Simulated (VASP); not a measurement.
# SrHfO3: excitons from the Bethe-Salpeter equation, part 5 of 5

Aim: the optical spectrum of SrHfO3 with the electron-hole interaction. The cell has space group Pm-3m. The start is a cell from a database of measured crystal structures.

VASP 6.6.1, plane waves and PAW; the level of theory is named at each step.

So far, lowest excitation (eV): step 6 (BSE, Tamm-Dancoff, BSE on evGW0 on LDA) 5.73; step 7 (triplet excitons) 5.73.

## 8. BSE, full coupling

This step: BSE on evGW0 on LDA, BSE, full coupling; plane waves and PAW (Hf_sv_GW, Sr_sv_GW, O_GW) (VASP 6.6.1).

ANTIRES = 2 tests the Tamm-Dancoff approximation.

INCAR

```
SYSTEM = SrHfO3
PREC = Accurate
ENCUT = 440
ISMEAR = 0
SIGMA = 0.01
LREAL = .FALSE.
GGA = CA
NBANDS = 160
LASPH = .TRUE.
ALGO = BSE
NBANDSO = 6
NBANDSV = 4
OMEGAMAX = 25
NEDOS = 1000
CSHIFT = 0.1
PRECFOCK = Fast
LWAVE = .FALSE.
LCHARG = .FALSE.
ENCUTGW = 100
ANTIRES = 2
```

POSCAR

```
SrHfO3
1.0
    4.1138000000      0.0000000000      0.0000000000
    0.0000000000      4.1138000000      0.0000000000
    0.0000000000      0.0000000000      4.1138000000
Hf Sr O
1 1 3
Direct
    0.0000000000      0.0000000000      0.0000000000
    0.5000000000      0.5000000000      0.5000000000
    0.5000000000      0.0000000000      0.0000000000
    0.0000000000      0.5000000000      0.0000000000
    0.0000000000      0.0000000000      0.5000000000
```

KPOINTS

```
Automatic mesh
0
Gamma
6 6 6
0 0 0
```

PAW data sets: Hf_sv_GW, Sr_sv_GW and O_GW (LDA family, release 64).

Run with:

```console
> mpirun -np 8 vasp_std
```

What it wrote:

```text
[banner, memory and clock lines left out]
 LDA part: xc-table for (Slater(with rela. corr.)+CA(PZ))
 , standard interpolation
 found WAVECAR, reading the header
 POSCAR, INCAR and KPOINTS ok, starting setup
 FFT: planning ... GRIDC
 FFT: planning ... GRID_SOFT
 FFT: planning ... GRID
 reading WAVECAR
 the WAVECAR file was read successfully
 initial charge from wavefunction
 available memory per node:     79.91 GB, setting MAXMEM to     81826

 Doing            0  frequencies on each core in blocks of            0
 Found all WFULLXXXX.tmp files
 reading now WFULL0001.tmp
 reading now WFULL0002.tmp
 reading now WFULL0003.tmp
 reading now WFULL0004.tmp
 reading now WFULL0005.tmp
 reading now WFULL0006.tmp
 reading now WFULL0007.tmp
 reading now WFULL0008.tmp
 reading now WFULL0009.tmp
 reading now WFULL0010.tmp
 reading now WFULL0011.tmp
 reading now WFULL0012.tmp
 reading now WFULL0013.tmp
 reading now WFULL0014.tmp
 reading now WFULL0015.tmp
 reading now WFULL0016.tmp
 reading now WFULL0017.tmp
 reading now WFULL0018.tmp
 reading now WFULL0019.tmp
 reading now WFULL0020.tmp
 parallelization over k-points
 Using distributed matrix
 Using distributed eigensolver
 allocating two-electron 4 orbital integral table    6    4    6    4
 BSE setting up matrix
 available memory per node:     79.52 GB, setting MAXMEM to     81428
 Calculate matrix elements of the BSE Hamiltonian:
 Workload is divided into blocks of two-electron 4 orbital integrals computed in
  parallel.
 Each block/integral has dimensions  of (   6,   4,   6,   4) orbitals
 Total number of blocks/integrals:                23436
 Number of spins:                                     1
 Number of kpoints:                                 216
 Spin channel:                                        1
  Number of blocks of unoccupied bands:               1
  Number of blocks of occupied bands:                 1
 Number of rows/columns of blocks:                  216

                                                        Time (sec)
               Integrals                 Ranks       Real         CPU
  [         1 -       1728/     23436]     8         5.74        0.00
  [      1729 -       3456/     23436]     8        11.53        0.00
  [      3457 -       5184/     23436]     8        17.46        0.00
  [      5185 -       6912/     23436]     8        23.52        0.00
  [      6913 -       8640/     23436]     8        29.57        0.00
  [      8641 -      10368/     23436]     8        35.25        0.00
  [     10369 -      12096/     23436]     8        41.78        0.00
  [     12097 -      13824/     23436]     8        47.67        0.00
  [     13825 -      15552/     23436]     8        53.87        0.00
  [     15553 -      17280/     23436]     8        60.12        0.00
  [     17281 -      19008/     23436]     8        66.64        0.00
  [     19009 -      20736/     23436]     8        72.61        0.00
  [     20737 -      22464/     23436]     8        78.80        0.00
  [     22465 -      23328/     23436]     8        81.72        0.00
  [     23329 -      23436/     23436]     8        82.45        0.00

 BSE redistributing all elements
 BSE diagonalizing matrix PDSYEVX_ZHEEVX_DESC
 BSE diagonalizing matrix PDSYEVX_ZHEEVX_DESC
 BSE calculating oscillator strength

[... 6 parts as in an earlier step ...]
```

The job ended after 3.4 min (8 MPI ranks of AMD EPYC 7R43, shared host; peak memory 5.8 GiB).

OUTCAR, selected parts (step 8):

```text
   NELECT =      40.0000    total number of electrons

 E-fermi :   6.4267

[... 8 parts as in an earlier step ...]

[... 2 further parts left out ...]
```

This step gave:

* lowest excitation: 5.732 eV
* direct gap less the lowest excitation: 0.4427 eV

The imaginary dielectric function, xx has structure finer than the step of the table below, so its rows give means over 1 eV, whole bins alone (the curve runs from 0 to 25 eV). Peaks (eV: height): 6.6: 4.22, 7.3: 9.11, 7.9: 6.49, 8.3: 7.47.

From 6 filled and 4 empty bands alone, without any pair above OMEGAMAX = 25 eV, so strength is missing wherever others contribute; lines are broadened by CSHIFT, which also makes the tail under the first line. Imaginary dielectric function, xx against photon energy; means over each step:

| photon energy (eV) | imaginary dielectric function, xx |
| --- | --- |
| 1 | 0.00562 |
| 2 | 0.0128 |
| 3 | 0.0243 |
| 4 | 0.0491 |
| 5 | 0.164 |
| 6 | 1.96 |
| 7 | 5.89 |
| 8 | 5.59 |
| 9 | 1.81 |
| 10 | 0.929 |
| 11 | 0.425 |
| 12 | 0.366 |
| 13 | 0.0831 |
| 14 | 0.0307 |
| 15 | 0.0122 |
| 16 | 0.00849 |
| 17 | 0.00634 |
| 18 | 0.00493 |
| 19 | 0.00393 |
| 20 | 0.00320 |
| 21 | 0.00265 |
| 22 | 0.00223 |
| 23 | 0.00190 |
| 24 | 0.00162 |

Some of the lowest 40 states alone, with states under 2.5 meV apart joined, scaled to the strongest line shown. Exciton lines, with heights relative to the strongest:

| position (eV) | lines merged | oscillator strength |
| --- | --- | --- |
| 5.733 | 6 | 60 |
| 5.765 | 3 | 0.0 |
| 5.986 | 6 | 57 |
| 6.020 | 6 | 0.0 |
| 6.237 | 3 | 32 |
| 6.364 | 3 | 0.0 |
| 6.369 | 3 | 100 |
| 6.447 | 6 | 0.0 |
| 6.483 | 2 | 0.0 |
| 6.488 | 1 | 0.0 |

The lowest excitation lies at 5.732 eV, +0 meV against the Tamm-Dancoff singlet. No second mesh in this session tests these energies, peaks and heights.

## 9. Independent quasiparticles

This step: BSE on evGW0 on LDA, independent quasiparticles; plane waves and PAW (Hf_sv_GW, Sr_sv_GW, O_GW) (VASP 6.6.1).

With LADDER and LHARTREE off the pairs don't interact at all, so the lowest line must equal the direct gap.

INCAR, as its differences from that of step 8:

```diff
@@ -19,2 +19,4 @@
 ENCUTGW = 100
-ANTIRES = 2
+ANTIRES = 0
+LADDER = .FALSE.
+LHARTREE = .FALSE.
```

POSCAR is that of step 8.

KPOINTS is that of step 8.

Run with:

```console
> mpirun -np 8 vasp_std
```

What it wrote:

```text
[banner, memory and clock lines left out]
 LDA part: xc-table for (Slater(with rela. corr.)+CA(PZ))
 , standard interpolation
 found WAVECAR, reading the header
 POSCAR, INCAR and KPOINTS ok, starting setup
 FFT: planning ... GRIDC
 FFT: planning ... GRID_SOFT
 FFT: planning ... GRID
 reading WAVECAR
 the WAVECAR file was read successfully
 initial charge from wavefunction
 available memory per node:     79.45 GB, setting MAXMEM to     81359

 Doing            0  frequencies on each core in blocks of            0
 parallelization over k-points
 Using distributed matrix
 Using distributed eigensolver
 allocating two-electron 4 orbital integral table    6    4    6    4
 BSE setting up matrix
 available memory per node:     79.17 GB, setting MAXMEM to     81067
 Calculate matrix elements of the BSE Hamiltonian:
 Workload is divided into blocks of two-electron 4 orbital integrals computed in
  parallel.
 Each block/integral has dimensions  of (   6,   4,   6,   4) orbitals
 Total number of blocks/integrals:                23436
 Number of spins:                                     1
 Number of kpoints:                                 216
 Spin channel:                                        1
  Number of blocks of unoccupied bands:               1
  Number of blocks of occupied bands:                 1
 Number of rows/columns of blocks:                  216

                                                        Time (sec)
               Integrals                 Ranks       Real         CPU
  [         1 -       1728/     23436]     8         0.34        0.00
  [      1729 -       3456/     23436]     8         0.67        0.00
  [      3457 -       5184/     23436]     8         1.12        0.00
  [      5185 -       6912/     23436]     8         1.56        0.00
  [      6913 -       8640/     23436]     8         1.92        0.00
  [      8641 -      10368/     23436]     8         2.25        0.00
  [     10369 -      12096/     23436]     8         2.58        0.00
  [     12097 -      13824/     23436]     8         2.93        0.00
  [     13825 -      15552/     23436]     8         3.24        0.00
  [     15553 -      17280/     23436]     8         3.53        0.00
  [     17281 -      19008/     23436]     8         3.81        0.00
  [     19009 -      20736/     23436]     8         4.13        0.00
  [     20737 -      22464/     23436]     8         4.46        0.00
  [     22465 -      23328/     23436]     8         4.62        0.00
  [     23329 -      23436/     23436]     8         4.67        0.00

[... 7 parts as in an earlier step ...]
```

It took 38 s on 8 MPI ranks; peak memory 3.8 GiB; 4.8 min of CPU time.

From OUTCAR (step 9):

```text
   NELECT =      40.0000    total number of electrons

 E-fermi :   6.4267

[... 8 parts as in an earlier step ...]

[... 2 further parts left out ...]
```

Numbers from this step:

* lowest excitation: 6.174 eV

The imaginary dielectric function, xx has structure finer than the step of the table below, so its rows give means over 1 eV, whole bins alone (the curve runs from 0 to 25 eV). Peaks (eV: height): 7.9: 5.88, 9.1: 8.12.

From 6 filled and 4 empty bands alone, without any pair above OMEGAMAX = 25 eV, so strength is missing wherever others contribute; lines are broadened by CSHIFT, which also makes the tail under the first line. The imaginary dielectric function, xx by photon energy; means over each step:

| photon energy (eV) | imaginary dielectric function, xx |
| --- | --- |
| 1 | 0.00343 |
| 2 | 0.00752 |
| 3 | 0.0133 |
| 4 | 0.0231 |
| 5 | 0.0453 |
| 6 | 0.292 |
| 7 | 1.21 |
| 8 | 4.30 |
| 9 | 5.79 |
| 10 | 3.44 |
| 11 | 1.33 |
| 12 | 0.592 |
| 13 | 0.281 |
| 14 | 0.0925 |
| 15 | 0.0212 |
| 16 | 0.0130 |
| 17 | 0.00922 |
| 18 | 0.00691 |
| 19 | 0.00539 |
| 20 | 0.00430 |
| 21 | 0.00351 |
| 22 | 0.00292 |
| 23 | 0.00245 |
| 24 | 0.00207 |

The lowest excitation lies at 6.174 eV, +443 meV against the Tamm-Dancoff singlet. No second mesh in this session tests these energies, peaks and heights.

## 10. Summary

This step: BSE on evGW0 on LDA; plane waves and PAW (VASP 6.6.1).

This step runs nothing: it gathers the runs above.

Cost is wall time times ranks on a shared host, for this step alone, without the steps before it. Excitations by level:

| level | first excitation (eV) | cost (core minutes) |
| --- | --- | --- |
| BSE, Tamm-Dancoff | 5.732 | 12.67 |
| triplet excitons | 5.725 | 9.33 |
| BSE, full coupling | 5.732 | 26.93 |
| independent quasiparticles | 6.174 | 5.07 |

## 11. Outcome

```
BSE, Tamm-Dancoff          : lowest vertical excitation 5.732 eV; direct gap 6.174 eV
triplet excitons           : lowest vertical excitation 5.725 eV, dark by spin; direct gap 6.174 eV
BSE, full coupling         : lowest vertical excitation 5.732 eV; direct gap 6.174 eV
independent quasiparticles : lowest vertical excitation 6.174 eV; direct gap 6.174 eV
```

**Reading.** The Bethe-Salpeter equation puts the lowest vertical singlet excitation at 5.732 eV, 0.44 eV below the direct gap of 6.174 eV; the states within 10 meV of it carry 60 % of the strength of the strongest such group among the lowest 40 states. Attraction and local fields together move the centre of weight of eps2 xx over the computed range by -1.30 eV against the run of independent quasiparticles. Full coupling changes the lowest excitation by +0 meV, which is the error of the Tamm-Dancoff approximation here. The lowest triplet lies 6 meV below the lowest singlet. The spectra were run on one mesh, so the distance from the gap isn't shown to be converged; coarse meshes tend to overstate it. Bands, response cutoff and mesh of the GW step weren't tested in this session. Only vertical pairs enter; the least gap on the mesh is indirect, 5.862 eV, and its phonon-assisted absorption is absent. Only the bands set by NBANDSO and NBANDSV form pairs, and any pair above OMEGAMAX = 25 eV is dropped, so the spectrum is that of this window; the window can cut degenerate bands. Spin-orbit coupling is left out; with Hf and Sr in the cell it can split or shift band edges, by an amount that depends on which atoms form them and isn't tested here. The given cell is kept, although it stands at -7.9 GPa at LDA and ENCUT = 440 eV, which holds the mismatch of the given cell with this functional and any basis-set error; the relaxation of the atoms, at LDA and ENCUT = 520 eV, gave -6.3 GPa. Not tabulated here, as repeats of values shown or as unfit to read for their mesh, reference level or band range: gaps (relaxation); eps2 curves (empty bands); eps1 curves and static values (BSE, empty bands, independent quasiparticles); line lists of runs without attraction (independent quasiparticles).

## Correction: the frequency grid was too coarse

The run discussed here is shown in an earlier part, not in this one.

The frequency grid of the evGW0 run drew no warning, which doesn't mean that it is fine enough. With NOMEGA = 48 and the range left to VASP, the grid reaches 261 eV, and near 10 eV its points lie 1.42 eV apart. A coarse grid also brings a wide broadening, because the default CSHIFT goes as OMEGAMAX/NOMEGA, and that shifts the quasiparticle levels.

The cure is more frequencies, with the end of the grid's dense part (OMEGAMAX) set by hand. CSHIFT is fixed as well, or the broadening would change with every grid. After a fresh ground state and empty bands, the GW step runs with these changes:

```diff
-NOMEGA = 48
+NOMEGA = 384
+MAXMEM = 1400
+OMEGAMAX = 30
+CSHIFT = 0.2
```

MAXMEM only caps each rank's memory. All runs of the test:

| run | NOMEGA | OMEGAMAX (eV) | CSHIFT (eV) | spacing near 10 eV (eV) | gap (eV) | wall time |
| --- | --- | --- | --- | --- | --- | --- |
| first run | 48 | default | default | 1.42 | 5.862 | 54 min |
| the same again | 48 | default | default | 1.42 | 5.862 | 18 min |
| test | 192 | 30 | 0.4 | 0.30 | 5.741 | 20 min |
| test | 192 | 30 | 0.2 | 0.30 | 5.723 | 20 min |
| rerun | 384 | 30 | 0.2 | 0.15 | 5.719 | 23 min |

Doubling the grid from 192 to 384 points moves the gap by 4 meV. Halving the broadening from 0.4 to 0.2 eV moves it by 18 meV. That leaves about 0.02 eV of doubt from the frequency integration. The first run was on 8 MPI ranks of AMD EPYC 7R43 (Zen 3), shared host. The new runs used another build of VASP 6.6.1, on 32 MPI ranks of AMD EPYC (Zen 4) in a virtual machine, shared host.

The Bethe-Salpeter steps read the quasiparticle levels and the screening, so they were run again on the new ones:

| step | lowest excitation, first (eV) | rerun (eV) | below the direct gap, first (eV) | below it, rerun (eV) | wall time |
| --- | --- | --- | --- | --- | --- |
| BSE, Tamm-Dancoff | 5.732 | 5.591 | 0.443 | 0.437 | 95 s → 27 s |
| triplet excitons | 5.725 | 5.585 | 0.449 | 0.443 | 70 s → 21 s |
| BSE, full coupling | 5.732 | 5.591 | 0.443 | 0.437 | 3.4 min → 53 s |
| independent quasiparticles | 6.174 | 6.029 | 0.000 | 0.000 | 38 s → 14 s |

The quasiparticle gap on this mesh is 5.72 eV, not 5.86 eV: the first grid put it 0.14 eV (2 %) too high. The smallest direct gap goes from 6.17 to 6.03 eV. Anything else that rests on VASP's first quasiparticle levels still carries the first grid's error. Convergence in the bands, the response cutoff and the k mesh is a separate matter, which this test doesn't settle.

[Lines on the potential files, build, host, timing and source positions are cut from VASP's logs without a mark.]

[Logs are printed without paths, hosts, clocks, repeated set-up lines and the standing remarks that a program may print on its own settings, such as how far it seeks lower states.]

[Hosts, paths, dates, database ids (printed as entryN), source tags and the programs' standing remarks are cut or masked in the printed files.]

[Pressures printed for these runs are not shown converged in the cutoff: they can be off by several GPa and have the wrong sign.]

[In band tables of VASP the shares of atoms and orbitals are scaled to a sum of 1 inside the atoms' spheres.]
